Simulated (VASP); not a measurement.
The system is SiP7.

```
Si P
1.0
     5.86677    0.00000    0.00000
     0.00000    5.86677    0.00000
     0.00000    0.00000    5.86677
Si P
1 7
Direct
  0.00000 0.00000 0.00000
  0.25262 0.25262 0.25262
  0.00000 0.50000 0.50000
  0.50000 0.50000 0.00000
  0.50000 0.00000 0.50000
  0.74738 0.25262 0.74738
  0.74738 0.74738 0.25262
  0.25262 0.74738 0.74738
```

The cell was generated, and may not be a known phase.

```yaml
Program: VASP 6.6.1
Task: relaxation of cell and atoms
Functional: PBE
Potentials_or_basis: VASP PAW PBE potentials, release 64 (Si, P)
Cutoff: 500 eV
k_mesh: 3 × 3 × 3
Occupations: gaussian, width 0.2 eV
Spin: no spin polarisation
```

At the start: pressure -7.1 GPa; volume 25.24 Å³/atom.

Problem. Where does the relaxation end?

Solution. Over 6 steps the energy falls by 122.9 meV/atom and the volume is 20.30 Å³/atom (-19.6 %); space group P-43m (No. 215, to 0.1 Å) before and after.

The path:
```csv
step,energy change (eV),largest force (eV/Å),pressure (GPa),volume (Å³)
1,0.0000,0.0405,-7.11,201.93
2,-0.9045,0.2288,-1.74,170.91
3,-0.9464,0.2547,-0.26,164.37
4,-0.9473,0.2569,0.02,163.24
5,-0.9599,0.2258,0.07,163.03
6,-0.9834,0.0654,0.32,162.42
```

Final structure:
```xyz
8
Lattice="5.4560 0.0000 0.0000 0.0000 5.4560 0.0000 0.0000 0.0000 5.4560" Properties=species:S:1:pos:R:3 pbc="T T T"
Si    5.4560    0.0000    0.0000
P     1.3468    1.3468    1.3468
P     5.4560    2.7280    2.7280
P     2.7280    2.7280    0.0000
P     2.7280    0.0000    2.7280
P     4.1093    1.3468    4.1093
P     4.1093    4.1093    1.3468
P     1.3468    4.1093    4.1093
```

Caveat: the volume moved by over 15 % at a fixed basis, so the end points are rough; the highest band isn't always empty, so the run may have too few bands; the relaxation stopped at a loose force limit of 0.08 eV/Å, so its end isn't a converged minimum.

Timing: the PBE cell relaxation behind this (8 atoms in its input) needed 3 min (wall time) on one MPI rank of Intel Xeon 8481C. The command was `mpirun -np 1 vasp_std > vasp.out`. The host was shared with other jobs.

Refining the calculation:

The output of the VASP run above holds a warning:

```
Your highest band is occupied at some k-points! Unless you are
performing a calculation for an insulator or semiconductor, without
unoccupied bands, you have included TOO FEW BANDS!! Please increase
the parameter NBANDS in file INCAR to ensure that the highest band
is unoccupied at all k-points. It is always recommended to include
a few unoccupied bands to accelerate the convergence of
molecular-dynamics runs (even for insulators or semiconductors),
since the presence of unoccupied bands improves wavefunction
prediction and helps to suppress 'band-crossings'.
```

With 24 bands the highest one wasn't always empty. A run without an empty band can't tell whether further states should be occupied, and if they should, its results are off.

So the calculation was run again with this line in the INCAR, and nothing else changed:

```
NBANDS = 34
```

The warning no longer appears.

|  | first run | second run |
| --- | --- | --- |
| relaxed volume per atom (Å³) | 20.30 | 20.24 |
| relaxed length of the first cell vector (Å) | 5.456 | 5.450 |

Here the values hardly move, which could only be known by checking.

Both runs used VASP 6.6.1, the later one in a build with local bug fixes. The second took 94 s on one core of an Intel Xeon 6975P-C, on a shared host.
